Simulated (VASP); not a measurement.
# VSe2: the relaxed cell at several levels, part 2 of 4

Which functional gives the lattice of VSe2 as experiment finds it, and is a dearer one worth its cost? LASPH is on for some levels and off for others; the table marks which. The start is a cell from a database of measured crystal structures.

VASP 6.6.1, plane waves and PAW; the level of theory is named at each step.

Still holding for the runs below: The k-mesh is coarse for a metal.

So far. Step 2 (Relaxation with LDA): It ends with forces under 0.001 eV/Å and a pressure of 0.00 GPa. The volume lies -8.5 % from that of the database's start, which holds the thermal and zero-point expansion of its experiment. LDA is known to overbind. The conventional cell has a = 3.257 and c = 5.957 Å. The moments are lost on the way, which shrinks a magnet's cell; a magnetic solution may have been missed.

The database entry behind the starting cell differs from later determinations by our own check (c about 0.5 % long), so it need not match the best structure at ambient conditions.

### Step 3. Relaxation with PBEsol

This step: PBEsol, spin-polarised from a ferromagnetic start (one magnetic atom a cell); plane waves and PAW (V_sv, Se) (VASP 6.6.1).

PBEsol restores the gradient expansion of exchange and is tuned for the cells of solids.

File INCAR:

```
SYSTEM = VSe2
PREC = Accurate
ENCUT = 520
EDIFF = 1E-06
NELM = 100
ISMEAR = -1
SIGMA = 0.05
LREAL = .FALSE.
ALGO = Normal
GGA = PS
NBANDS = 20
ISPIN = 2
MAGMOM = 2 0 0
LMAXMIX = 4
LORBIT = 11
LWAVE = .FALSE.
LCHARG = .FALSE.
KPAR = 4
IBRION = 2
NSW = 60
ISIF = 3
EDIFFG = -0.01
```

File POSCAR:

```
VSe2
1.0
    3.3550000000      0.0000000000      0.0000000000
   -1.6775000000      2.9055152297      0.0000000000
    0.0000000000      0.0000000000      6.1340000000
V Se
1 2
Direct
    0.0000000000      0.0000000000      0.0000000000
    0.3333333333      0.6666666667      0.2500000000
    0.6666666667      0.3333333333      0.7500000000
```

File KPOINTS:

```
Automatic mesh
0
Gamma
9 9 5
0 0 0
```

PAW data sets: V_sv and Se (PBE family, release 64).

Command:

```bash
$ mpirun -np 4 vasp_std
```

The program printed:

```text
[banner, memory and clock lines left out]
running    4 mpi-ranks, on    1 nodes
 distrk:  each k-point on    1 cores,    4 groups
 distr:  one band on    1 cores,    1 groups

 POSCAR found type information on POSCAR V Se
 POSCAR found :  2 types and       3 ions
 [... a notice as in an earlier step ...]

 LDA part: xc-table for (Slater+PW92), standard interpolation
 POSCAR, INCAR and KPOINTS ok, starting setup
 FFT: planning ... GRIDC
 FFT: planning ... GRID_SOFT
 FFT: planning ... GRID
 WAVECAR not read
 entering main loop
       N       E                     dE             d eps       ncg     rms          rms(c)
DAV:   1     0.194664894732E+03    0.19466E+03   -0.11991E+04  4048   0.117E+03
DAV:   2    -0.107117660636E+02   -0.20538E+03   -0.19920E+03  4284   0.322E+02
DAV:   3    -0.218737444313E+02   -0.11162E+02   -0.10963E+02  4728   0.724E+01
[... 11 lines left out ...]
DAV:  15    -0.194853205268E+02   -0.50972E-04   -0.19355E-04  4608   0.604E-02    0.340E-02
DAV:  16    -0.194853365661E+02   -0.16039E-04   -0.16345E-04  4688   0.512E-02    0.901E-03
DAV:  17    -0.194853373781E+02   -0.81199E-06   -0.70228E-06  4572   0.163E-02
   1 F= -.19485337E+02 E0= -.19478425E+02  d E =-.194853E+02  mag=     0.5943
 curvature:   0.00 expect dE= 0.000E+00 dE for cont linesearch  0.000E+00
 trial: gam= 0.00000 g(F)=  0.264E-02 g(S)=  0.316E-01 ort = 0.000E+00 (trialstep = 0.100E+01)
 search vector abs. value=  0.343E-01
 bond charge predicted
       N       E                     dE             d eps       ncg     rms          rms(c)
DAV:   1    -0.197487969217E+02   -0.26346E+00   -0.54957E+00  4060   0.260E+01    0.514E+00
DAV:   2    -0.198907251766E+02   -0.14193E+00   -0.47846E+00  4160   0.159E+01    0.564E+00
DAV:   3    -0.195380047272E+02    0.35272E+00   -0.33834E+00  4328   0.111E+01    0.163E+00
[... 9 lines left out ...]
DAV:  13    -0.195084894114E+02   -0.45121E-05   -0.86722E-05  4608   0.377E-02    0.323E-03
DAV:  14    -0.195084905574E+02   -0.11460E-05   -0.18917E-05  4624   0.175E-02    0.211E-03
DAV:  15    -0.195084907099E+02   -0.15245E-06   -0.27124E-06  2320   0.657E-03
   2 F= -.19508491E+02 E0= -.19498919E+02  d E =-.231533E-01  mag=     0.3443
[... from here on, the cycles between the ionic steps are left out ...]
   3 F= -.19511480E+02 E0= -.19500902E+02  d E =-.261426E-01  mag=     0.0023
   4 F= -.19511663E+02 E0= -.19501047E+02  d E =-.263260E-01  mag=     0.0023
   5 F= -.19511860E+02 E0= -.19500812E+02  d E =-.196157E-03  mag=     0.0034
   6 F= -.19514767E+02 E0= -.19503932E+02  d E =-.310362E-02  mag=     0.0042
   7 F= -.19514766E+02 E0= -.19503936E+02  d E =-.310283E-02  mag=     0.0046
   8 F= -.19514866E+02 E0= -.19504055E+02  d E =-.994514E-04  mag=     0.0052
   9 F= -.19515092E+02 E0= -.19504341E+02  d E =-.326013E-03  mag=     0.0059
  10 F= -.19515216E+02 E0= -.19504577E+02  d E =-.449418E-03  mag=     0.0059
  11 F= -.19515226E+02 E0= -.19504556E+02  d E =-.459888E-03  mag=     0.0061
  12 F= -.19515282E+02 E0= -.19504611E+02  d E =-.556409E-04  mag=     0.0063
  13 F= -.19515381E+02 E0= -.19504709E+02  d E =-.154638E-03  mag=     0.0067
  14 F= -.19515392E+02 E0= -.19504719E+02  d E =-.166273E-03  mag=     0.0069
  15 F= -.19515433E+02 E0= -.19504771E+02  d E =-.401828E-04  mag=     0.0072
 trial-energy change:   -0.000040  1 .order   -0.000039   -0.000045   -0.000034
 step:   1.1758(harm=  1.1758)  dis= 0.00136  next Energy=   -19.515482 (dE=-0.898E-04)
 bond charge predicted
       N       E                     dE             d eps       ncg     rms          rms(c)
DAV:   1    -0.195167102288E+02   -0.12774E-02   -0.37029E-02  4144   0.196E+00    0.293E-01
DAV:   2    -0.195181145483E+02   -0.14043E-02   -0.32570E-02  4536   0.116E+00    0.463E-01
DAV:   3    -0.195155860069E+02    0.25285E-02   -0.16521E-02  4416   0.819E-01    0.780E-02
DAV:   4    -0.195154875638E+02    0.98443E-04   -0.45694E-04  4272   0.143E-01    0.169E-02
DAV:   5    -0.195154852503E+02    0.23135E-05   -0.16777E-05  4600   0.314E-02    0.690E-03
DAV:   6    -0.195154847536E+02    0.49669E-06   -0.15014E-06  2648   0.942E-03
  16 F= -.19515485E+02 E0= -.19504857E+02  d E =-.923823E-04  mag=     0.0074
 curvature:  -1.67 expect dE=-0.308E-05 dE for cont linesearch -0.533E-07
 trial: gam=-0.02600 g(F)=  0.268E-07 g(S)=  0.182E-05 ort = 0.372E-05 (trialstep = 0.471E+00)
 search vector abs. value=  0.194E-05
 reached required accuracy - stopping structural energy minimisation
```

The job ended after 2.3 min (4 MPI ranks of Intel Xeon 6975P-C (Granite Rapids), shared host; peak memory 1.2 GiB; 9.1 min of CPU time).

Parts of OUTCAR (step 3):

```text
The static configuration has the point symmetry D_3d.

 Found     50 irreducible k-points:

   NELECT =      25.0000    total number of electrons
[... 5 lines left out ...]
  band No.  band energies     occupation
    ...
      9       3.5549      1.00000
     10       5.3480      0.99996
     11       5.4865      0.99930
     12       5.7656      0.84369
     13       5.7656      0.84369
     14       6.9354      0.00000
     15       6.9354      0.00000
     16       9.1932      0.00000
     17       9.1932      0.00000
     18      12.2161      0.00000
    ...

 k-point     2 :       0.1111    0.0000    0.0000
  band No.  band energies     occupation
    ...
      9       3.5962      1.00000
     10       4.9157      1.00000
     11       5.4230      0.99980
     12       5.4466      0.99969
     13       5.5765      0.99580
     14       6.6248      0.00000
     15       7.0746      0.00000
     16       8.6371      0.00000
     17       9.0988      0.00000
     18      12.8381      0.00000
    ...

 k-point     3 :       0.2222   -0.0000    0.0000
  band No.  band energies     occupation
    ...
      9       3.0776      1.00000
     10       3.6322      1.00000
     11       4.9401      1.00000
     12       4.9433      1.00000
     13       5.4155      0.99983
     14       6.6149      0.00000
     15       7.0366      0.00000
     16       8.5692      0.00000
     17       9.0714      0.00000
     18      13.3946      0.00000
    ...

 k-point     4 :       0.3333    0.0000    0.0000
  band No.  band energies     occupation
    ...
      9       1.6671      1.00000
     10       3.5067      1.00000
     11       3.8600      1.00000
     12       4.7370      1.00000
     13       5.2821      0.99999
     14       6.8447      0.00000
     15       6.9089      0.00000
     16       8.9103      0.00000
     17       9.1678      0.00000
     18      12.6873      0.00000
    ...

  Total       -0.0062056     -0.0062056     -0.0060053     -0.0000000      0.0000000      0.0000000
  in kB       -0.1739720     -0.1739720     -0.1683572     -0.0000000      0.0000000      0.0000000
  external PRESSURE =      -0.1721004 kB  Pullay stress =       0.0000000 kB

  energy-cutoff  :      520.00
  volume of cell :       57.15
      direct lattice vectors                 reciprocal lattice vectors
     3.277130224  0.000000000  0.000000000     0.305145030  0.176175565  0.000000000
    -1.638565112  2.838078026  0.000000000    -0.000000000  0.352351130  0.000000000
    -0.000000000 -0.000000000  6.144601143     0.000000000 -0.000000000  0.162744493

 POSITION                                       TOTAL-FORCE (eV/Angst)
 -----------------------------------------------------------------------------------
     -0.00000      0.00000      0.00000        -0.000000      0.000000      0.000000
     -0.00000      1.89205      1.57178         0.000000      0.000000     -0.000527
      1.63857      0.94603      4.57282        -0.000000     -0.000000      0.000527
 -----------------------------------------------------------------------------------
    total drift:                               -0.000000      0.000000     -0.000000

  FREE ENERGIE OF THE ION-ELECTRON SYSTEM (eV)
  ---------------------------------------------------
  free  energy   TOTEN  =       -19.5154847536 eV

  energy  without entropy=      -19.4942294801  energy(sigma->0) =      -19.50485712

 total charge
# of ion       s       p       d       tot
------------------------------------------
    1        2.246   6.229   3.086  11.560
    2        1.483   2.311   0.058   3.853
    3        1.483   2.311   0.058   3.853
--------------------------------------------------
tot          5.213  10.852   3.201  19.266

 magnetization (x)
# of ion       s       p       d       tot
------------------------------------------
    1        0.000   0.000   0.007   0.007
    2        0.000  -0.000   0.000  -0.000
    3        0.000  -0.000   0.000  -0.000
--------------------------------------------------
tot          0.000  -0.000   0.007   0.007

[... 8 parts as in an earlier step ...]

[... 9 further parts left out ...]
```

CONTCAR:

```
VSe2
   1.00000000000000
     3.2771302240338467    0.0000000000000000    0.0000000000000000
    -1.6385651120169233    2.8380780255260847    0.0000000000000001
    -0.0000000000000000   -0.0000000000000000    6.1446011426105631
  V               Se
     1     2
Direct
     0.0000000000000000    0.0000000000000000    0.0000000000000000
     0.3333333332999970    0.6666666667000030    0.2557988254244111
     0.6666666667000030    0.3333333332999970    0.7442011745755888
```

The bonds form layers, held to each other by dispersion, which PBEsol lacks, so the spacing between them is unreliable. LASPH is off, so gradient terms of the non-spherical density inside the spheres are left out; for open d or f shells this can shift gaps and moments. The PAW data sets were made with PBE, which is usual practice but a small mismatch for other functionals.

The steps of the relaxation:

```
step  energy less that of the first step (eV)  largest force (eV/Å)  pressure (GPa)  volume (Å³)
   1                                   0.0000                0.1653           -1.46        59.79
   2                                  -0.0232                0.2124            0.11        58.22
   3                                  -0.0261                0.2303            1.14        57.32
   4                                  -0.0263                0.2246            0.87        57.51
   5                                  -0.0265                0.1693           -0.94        57.94
   6                                  -0.0294                0.0218           -0.08        57.72
   7                                  -0.0294                0.0256           -0.07        57.72
   8                                  -0.0295                0.0240            0.00        57.66
   9                                  -0.0298                0.0212            0.07        57.48
  10                                  -0.0299                0.0147            0.27        57.11
  11                                  -0.0299                0.0171            0.21        57.22
  12                                  -0.0299                0.0100            0.16        57.21
  13                                  -0.0300                0.0109            0.01        57.21
  14                                  -0.0301                0.0211           -0.05        57.21
  15                                  -0.0301                0.0160           -0.03        57.19
  16                                  -0.0301                0.0005           -0.02        57.15
```

```
conventional cell, symmetrised  before  after  change
                         a (Å)   3.355  3.277  -2.3 %
                         b (Å)   3.355  3.277  -2.3 %
                         c (Å)   6.134  6.145  +0.2 %
              volume (Å³/atom)   19.93  19.05  -4.4 %
```

The atoms that moved most (Å, as changes of fractional coordinates times the final cell):

```csv
atom,dx,dy,dz,length
Se3,0.000,0.000,-0.036,0.036
Se2,0.000,0.000,0.036,0.036
```

Final coordinates:

```
V Se
1.0
     3.27713    0.00000    0.00000
    -1.63857    2.83808    0.00000
     0.00000    0.00000    6.14460
V Se
1 2
Direct
  0.00000 0.00000 0.00000
  0.33333 0.66667 0.25580
  0.66667 0.33333 0.74420
```

Numbers from this step:

```yaml
free_energy_toten: -19.52 eV
energy_at_zero_smearing: -19.50 eV
fermi_energy: 5.850 eV
pressure: -0.01721 GPa
moment_of_the_cell_from_the_last_line_of_the_log: 0.0074 μB
scf_cycles_over_all_ionic_steps: 129
```

It ends at 19.05 Å³/atom, -4.4 % from the start, with -0.02 GPa left. The conventional cell has a = 3.277 and c = 6.145 Å. The moments are lost on the way, which shrinks a magnet's cell; a magnetic solution may have been missed.

### Step 4. Relaxation with r2SCAN

This step: r2SCAN, spin-polarised from a ferromagnetic start (one magnetic atom a cell); plane waves and PAW (V_sv, Se) (VASP 6.6.1).

r2SCAN adds the kinetic-energy density, costs more than a GGA and is run with LASPH.

INCAR: that of step 3 with these lines changed.

```diff
@@ -9,3 +9,4 @@
 ALGO = Normal
-GGA = PS
+METAGGA = R2SCAN
+LASPH = .TRUE.
 NBANDS = 20
```

POSCAR is that of step 3.

KPOINTS is that of step 3.

Command:

```bash
$ mpirun -np 4 vasp_std
```

The program printed:

```text
[banner, memory and clock lines left out]
running    4 mpi-ranks, on    1 nodes
[...]
[... a notice as in an earlier step ...]

 LDA part: xc-table for (None), standard interpolation
 POSCAR, INCAR and KPOINTS ok, starting setup
[...]
entering main loop
       N       E                     dE             d eps       ncg     rms          rms(c)
DAV:   1     0.172831571947E+03    0.17283E+03   -0.12303E+04  4048   0.120E+03
DAV:   2    -0.411660216610E+02   -0.21400E+03   -0.20767E+03  4284   0.334E+02
DAV:   3    -0.528524374017E+02   -0.11686E+02   -0.11490E+02  4696   0.756E+01
DAV:   4    -0.530013335252E+02   -0.14890E+00   -0.14874E+00  4572   0.875E+00
[...]
DAV:  17    -0.452357089259E+02   -0.32359E-05   -0.11332E-05  4024   0.228E-02    0.855E-03
DAV:  18    -0.452357100957E+02   -0.11698E-05   -0.45996E-06  2472   0.110E-02    0.439E-03
DAV:  19    -0.452357100457E+02    0.49983E-07   -0.21146E-06  2292   0.773E-03
   1 F= -.45235710E+02 E0= -.45230030E+02  d E =-.452357E+02  mag=     1.0433
[... from here on, the cycles between the ionic steps are left out ...]
   2 F= -.45247594E+02 E0= -.45240406E+02  d E =-.118835E-01  mag=     1.0769
   3 F= -.45266711E+02 E0= -.45260197E+02  d E =-.310007E-01  mag=     1.0653
   4 F= -.45273070E+02 E0= -.45266664E+02  d E =-.635881E-02  mag=     1.0594
   5 F= -.45274386E+02 E0= -.45268045E+02  d E =-.767514E-02  mag=     1.0569
   6 F= -.45275266E+02 E0= -.45268987E+02  d E =-.880461E-03  mag=     1.0566
   7 F= -.45276495E+02 E0= -.45270472E+02  d E =-.210864E-02  mag=     1.0558
   8 F= -.45276853E+02 E0= -.45270830E+02  d E =-.358692E-03  mag=     1.0559
   9 F= -.45277762E+02 E0= -.45271720E+02  d E =-.126744E-02  mag=     1.0565
  10 F= -.45278871E+02 E0= -.45272784E+02  d E =-.237687E-02  mag=     1.0576
  11 F= -.45278487E+02 E0= -.45272326E+02  d E =-.199236E-02  mag=     1.0603
  12 F= -.45279135E+02 E0= -.45273039E+02  d E =-.264045E-02  mag=     1.0583
  13 F= -.45279137E+02 E0= -.45273029E+02  d E =-.264232E-02  mag=     1.0584
  14 F= -.45279275E+02 E0= -.45273201E+02  d E =-.137725E-03  mag=     1.0583
  15 F= -.45279482E+02 E0= -.45273512E+02  d E =-.345356E-03  mag=     1.0577
[...]
reached required accuracy - stopping structural energy minimisation
```

Elapsed: 11 min, on 4 MPI ranks; peak memory 1.2 GiB.

OUTCAR, selected parts (step 4):

```text
  Total        0.0259875      0.0259875     -0.0210836      0.0000000      0.0000000      0.0000000
  in kB        0.6452081      0.6452081     -0.5234557      0.0000000      0.0000000      0.0000000
  external PRESSURE =       0.2556535 kB  Pullay stress =       0.0000000 kB

 POSITION                                       TOTAL-FORCE (eV/Angst)
 -----------------------------------------------------------------------------------
      0.00000     -0.00000      0.00000         0.000000     -0.000000      0.000000
     -0.00000      1.97643      1.53091        -0.000000      0.000000     -0.008245
      1.71164      0.98822      4.82764         0.000000     -0.000000      0.008245
 -----------------------------------------------------------------------------------
    total drift:                               -0.000000     -0.000000     -0.000000

  FREE ENERGIE OF THE ION-ELECTRON SYSTEM (eV)
  ---------------------------------------------------
  free  energy   TOTEN  =       -45.2794822051 eV

  energy  without entropy=      -45.2675413672  energy(sigma->0) =      -45.27351179

 magnetization (x)
# of ion       s       p       d       tot
------------------------------------------
    1        0.023   0.010   1.299   1.331
    2       -0.002  -0.155   0.007  -0.150
    3       -0.002  -0.155   0.007  -0.150
--------------------------------------------------
tot          0.019  -0.301   1.313   1.031

[... 2 parts as in an earlier step ...]

[... 2 further parts left out ...]
[key lines of the parts left out:]
E-fermi :   4.4323
```

The cell holds one magnetic atom, so no antiferromagnetic order fits into it. The bonds form layers, held to each other by dispersion, which r2SCAN holds only at short range, so the spacing between them may come out too wide.

Relaxation path:

```csv
step,energy less that of the first step (eV),largest force (eV/Å),pressure (GPa),volume (Å³)
1,0.0000,0.1806,4.01,59.79
2,-0.0119,0.5722,-2.71,64.22
3,-0.0310,0.2612,0.01,62.22
4,-0.0374,0.1468,0.02,62.64
5,-0.0387,0.0665,0.00,62.93
6,-0.0396,0.0382,0.17,62.95
7,-0.0408,0.0421,0.66,63.03
8,-0.0411,0.0351,0.60,63.11
9,-0.0421,0.0157,0.43,63.36
10,-0.0432,0.0237,0.12,63.86
11,-0.0428,0.1032,-0.49,64.85
12,-0.0434,0.0516,-0.10,64.22
13,-0.0434,0.0530,-0.12,64.25
14,-0.0436,0.0426,-0.09,64.32
15,-0.0438,0.0082,0.03,64.53
```

| conventional cell, symmetrised | before | after | change |
| --- | --- | --- | --- |
| a (Å) | 3.355 | 3.423 | +2.0 % |
| b (Å) | 3.355 | 3.423 | +2.0 % |
| c (Å) | 6.134 | 6.359 | +3.7 % |
| volume (Å³/atom) | 19.93 | 21.51 | +7.9 % |

The atoms that moved most (Å, as changes of fractional coordinates times the final cell):

```
atom     dx     dy      dz  length
 Se3  0.000  0.000   0.059   0.059
 Se2  0.000  0.000  -0.059   0.059
```

Final coordinates:

```xyz
3
Lattice="3.4233 0.0000 0.0000 -1.7116 2.9647 0.0000 0.0000 0.0000 6.3586" Properties=species:S:1:pos:R:3 pbc="T T T"
V     0.0000    0.0000    0.0000
Se    0.0000    1.9764    1.5309
Se    1.7116    0.9882    4.8276
```

Spin moment in the PAW sphere by atom:

```csv
atom,spin moment in the PAW sphere (μB)
V1,1.33
Se2,-0.15
Se3,-0.15
```

It ends at 21.51 Å³/atom, +7.9 % from the start, with 0.03 GPa left. The conventional cell has a = 3.423 and c = 6.359 Å. The largest moment is 1.33 μB.

### A fault in the set-up: LASPH was left off

The input of the cell relaxation in step 3 doesn't set LASPH, which is off by default. Inside the PAW spheres, exchange and correlation then miss part of what the density's non-spherical shape contributes. That usually matters most for d and f shells, such as those of V, and VASP doesn't warn of it.

The rerun turns LASPH on. Its thresholds are tighter too, and the first input is also run with tightened thresholds, to tell their effect from the setting's. Changes to INCAR:

```diff
-EDIFF = 1E-06
+EDIFF = 1E-08
-NELM = 100
+NELM = 300
-NSW = 60
+NSW = 200
-EDIFFG = -0.01
+EDIFFG = -0.0035
+LASPH = .TRUE.
```

Started by `mpirun -np 4 vasp_std`, it ends with:

```text
DAV:   5    -0.195192479233E+02    0.58109E-07   -0.71091E-07  4572   0.642E-03    0.153E-03
DAV:   6    -0.195192479068E+02    0.16505E-07   -0.62439E-08  4548   0.191E-03    0.599E-04
DAV:   7    -0.195192479097E+02   -0.28867E-08   -0.70224E-09  2352   0.588E-04
  20 F= -.19519248E+02 E0= -.19509243E+02  d E =-.302549E-04  mag=     0.2141
 curvature:  -1.72 expect dE=-0.355E-05 dE for cont linesearch -0.425E-09
 trial: gam= 0.07174 g(F)=  0.188E-06 g(S)=  0.187E-05 ort = 0.168E-06 (trialstep = 0.407E+00)
 search vector abs. value=  0.267E-05
 reached required accuracy - stopping structural energy minimisation
```

The runs of the test:

| run | LASPH | volume (Å³/atom) | lattice constant a (Å) | lattice constant c (Å) | moment of the cell (μB) | wall time |
| --- | --- | --- | --- | --- | --- | --- |
| first run | off | 19.050 | 3.277 | 6.145 | 0.007 | 2.3 min |
| tighter thresholds | off | 19.039 | 3.277 | 6.142 | 0.001 | 6.8 min |
| rerun | on | 19.092 | 3.278 | 6.156 | 0.214 | 6.3 min |

The first run was on 4 MPI ranks of Intel Xeon 6975P-C (Granite Rapids), shared host. The new runs used another build of VASP 6.6.1, on 4 MPI ranks of AMD EPYC (Zen 3) in a virtual machine, shared host.

Other runs of this study shared this setting, and were rerun too:

| run | quantity | first | rerun | wall time, on various hosts |
| --- | --- | --- | --- | --- |
| LDA cell relaxation | lattice constant a (Å) | 3.257 | 3.257 | 1.9 min (4 ranks) → 4.3 min (4 ranks) |
|  | lattice constant c (Å) | 5.957 | 5.957 |  |

The moment of the cell goes from 0.007 to 0.214 μB. These values supersede the first ones. Other numbers and conclusions above still rest on the first settings, and may be off too.

[end of part 2 of 4]

[Lines on the potential files, build, host, timing and source positions are cut from VASP's logs without a mark.]

[Logs are printed without paths, hosts, clocks, repeated set-up lines and the standing remarks that a program may print on its own settings, such as how far it seeks lower states.]

[Hosts, paths, dates, database ids (printed as entryN), source tags and the programs' standing remarks are cut or masked in the printed files.]

[In band tables of VASP the shares of atoms and orbitals are scaled to a sum of 1 inside the atoms' spheres.]
